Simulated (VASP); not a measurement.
CdS: dielectric tensor with r2SCAN

The system is CdS.

```
Cd S
1.0
     0.00000    2.82165    3.10541
     2.82165    0.00000    3.10541
     2.82165    2.82165    0.00000
Cd S
1 1
Direct
  0.00000 0.00000 0.00000
  0.25000 0.25000 0.25000
```

This cell differs from its parent crystal: epitaxial xy strain -4.0%.

```
Program                : VASP 6.6.1
Task                   : dielectric tensor
Functional             : r2SCAN
Potentials or basis    : VASP PAW PBE potentials, release 64 (Cd, S)
Cutoff                 : 520 eV
k mesh                 : 6 × 6 × 6
Occupations            : gaussian, width 0.01 eV
Spin                   : no spin polarisation
Dipole correction      : no
Further INCAR settings : ALGO = Normal; EDIFF = 1e-08
```

```yaml
Band_gap_on_the_k_mesh: 1.47 eV
Electronic_dielectric_tensor_diagonal: 5.33, 5.33, 5.64
Born_charges_mean_of_the_diagonal: Cd +2.17; S -2.17 e
```

Levels at points of the mesh, in eV from the valence-band top:
```csv
k point,band 5,band 6,band 7,band 8,band 9,band 10,band 11,band 12,band 13
"(0.00, 0.00, 0.00)",-7.59,-7.56,-0.35,0.00,0.00,1.47,7.02,7.03,7.03
"(0.50, 0.00, 0.00)",-7.52,-7.19,-4.56,-1.08,-0.66,3.27,7.12,7.80,7.86
"(0.50, 0.50, 0.00)",-7.49,-7.26,-4.47,-1.75,-1.75,4.03,5.21,9.02,11.63
"(0.50, 0.00, 0.50)",-7.48,-7.05,-3.87,-2.23,-2.05,3.62,4.39,10.01,10.65
```

Electronic dielectric tensor:
```
5.33 0.00 0.00
0.00 5.33 0.00
0.00 0.00 5.64
```

Born effective charge tensors (e):
atom 1, Cd
```
2.11 0.00 0.00
0.00 2.11 0.00
0.00 0.00 2.30
```
atom 2, S
```
-2.11  0.00  0.00
 0.00 -2.11  0.00
 0.00  0.00 -2.30
```

Dipole moments of the cell (e·Å, modulo the quantum; the electronic one includes what the last applied field induces): ionic 8.465, 8.465, 9.316; electronic 0.006, 0.006, 0.019

Wall time 26 min on 1 thread of Intel(R) Xeon(R) Platinum 8375C CPU @ 2.90GHz (Ice Lake), with other jobs on the host, peak memory 0.42 GiB.

Caveat: the cell differs from its parent crystal (epitaxial xy strain -4.0%); the structure was generated, so it needn't be the stable form of CdS.

Checking the settings:

The output of the VASP run above holds a warning:

```
One or more components of EFIELD_PEAD are too large for comfort. In
all probability, you are too near to the onset of Zener tunneling.
Possible SOLUTIONS:
) Choose a smaller electric field.
) Use a less dense grid of k-points.
```

The finite field is too strong for this gap and k mesh. Near the onset of Zener tunnelling the polarised state is no longer stable, and the response needn't be linear. A weaker field also needs a tight EDIFF, as the signal shrinks with it.

So the calculation was run again with this line in the INCAR, all else as before:

```
EFIELD_PEAD = 0.002 0.002 0.002
```

The warning no longer appears.

|  | first run | second run |
| --- | --- | --- |
| electronic dielectric constant, mean of the diagonal | 5.43 | 5.42 |
| largest Born charge in size, mean of the diagonal (e) | 2.17 | 2.27 |

With the change the largest Born charge rises by 0.10 e. The weaker field's signal is nearer the noise of the electronic convergence, so the difference is a guide to the uncertainty rather than a correction.

Both runs used VASP 6.6.1, the later one in a build with local bug fixes that don't change this comparison. The second took 12 min on one core of an Intel Xeon 6975P-C, on a shared host.

Command line:

```sh
cat potpaw_PBE.64/Cd/POTCAR potpaw_PBE.64/S/POTCAR > POTCAR
mpirun -np 1 vasp_std > vasp.out
```
